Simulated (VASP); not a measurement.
Input of a VASP 6.6.1 run:

Contents of INCAR:

```
PREC = Accurate
ENCUT = 600
EDIFF = 1E-6
ISMEAR = 0
SIGMA = 0.02
LREAL = Auto
LASPH = T
NELM = 120
ALGO = Normal
ISIF = 2
LWAVE = F
LCHARG = T
GGA = PS
LELF = T
LVHAR = T
NBANDS = 93
GGA_COMPAT = F
```

KPOINTS

```
regular mesh
0
Gamma
  3 3 6
```

POSCAR

```
Mg5Cd3O8
1.0
   -4.4039674633     -4.4039674633      0.0000000000
   -4.4039674633      0.0000000000     -4.4039674633
    0.0280857578     -4.4320532211     -4.4320532211
Cd Mg O
3 5 8
Direct
    0.5000000000      0.5000000000      0.5000000000
    0.0000000000      0.5000000000      0.5000000000
    0.5000000000      0.0000000000      0.5000000000
    0.0000000000      0.0000000000      0.5000000000
    0.5000000000      0.5000000000      0.0000000000
    0.0000000000      0.5000000000      0.0000000000
    0.5000000000      0.0000000000      0.0000000000
    0.0000000000      0.0000000000      0.0000000000
    0.2501692103      0.2501692103      0.2298403444
    0.7698212351      0.2501692103      0.2298403444
    0.2501692103      0.7698212351      0.2298403444
    0.7610907033      0.7610907033      0.2167278901
    0.2389092967      0.2389092967      0.7832721099
    0.7498307897      0.2301787649      0.7701596556
    0.2301787649      0.7498307897      0.7701596556
    0.7498307897      0.7498307897      0.7701596556
```

Potentials or basis: VASP PAW PBE potentials, release 64 (Cd_sv_GW, Mg_sv, O).

Command:

```sh
$ cat potpaw_PBE.64/Cd_sv_GW/POTCAR potpaw_PBE.64/Mg_sv/POTCAR potpaw_PBE.64/O/POTCAR > POTCAR
$ mpirun -np 1 vasp_std > vasp.out
```

Question: Predict the largest force.

Answer: 0.018 eV/Å.

Question: Estimate the band gap on the k mesh.

Answer: 1.79 eV.

Forces on the atoms (eV/Å):
```
Cd   0.000  0.000  0.000
Cd   0.000  0.000  0.000
Cd   0.000  0.000  0.000
Mg   0.000  0.000  0.000
Mg   0.000  0.000  0.000
Mg   0.000  0.000  0.000
Mg   0.000  0.000  0.000
Mg   0.000  0.000  0.000
O    0.000 -0.010 -0.010
O    0.010  0.000 -0.010
O    0.010 -0.010  0.000
O    0.010 -0.010 -0.010
O   -0.010  0.010  0.010
O   -0.010  0.010  0.000
O   -0.010  0.000  0.010
O    0.000  0.010  0.010
```

Caveat: the PAW data sets were made with another functional, which shifts forces and pressure a little.

A closer look at the VASP input:

A setting needs another look in the VASP run above. ENCUT = 600 eV leaves little margin over the default cutoff (ENMAX) of the Mg_sv potential. An incomplete basis shows most in the stress, where it acts as a false pressure (Pulay stress), and so also in a relaxed cell. The usual choice for stresses is about 1.3 times the largest ENMAX.

So the calculation was run again with this line in the INCAR, all else as before:

```
ENCUT = 650
```

|  | first run | second run |
| --- | --- | --- |
| pressure (GPa) | -0.37 | -0.38 |
| gap on the k mesh (eV) | 1.79 | 1.78 |
| largest force on an atom (eV/Å) | 0.018 | 0.016 |

Here the changes are small in absolute terms, which could only be known by checking.

Both runs used VASP 6.6.1, the later one in a build with local bug fixes that don't change this comparison. The second took 8.3 min on one core of an Intel Xeon 6975P-C, on a shared host.
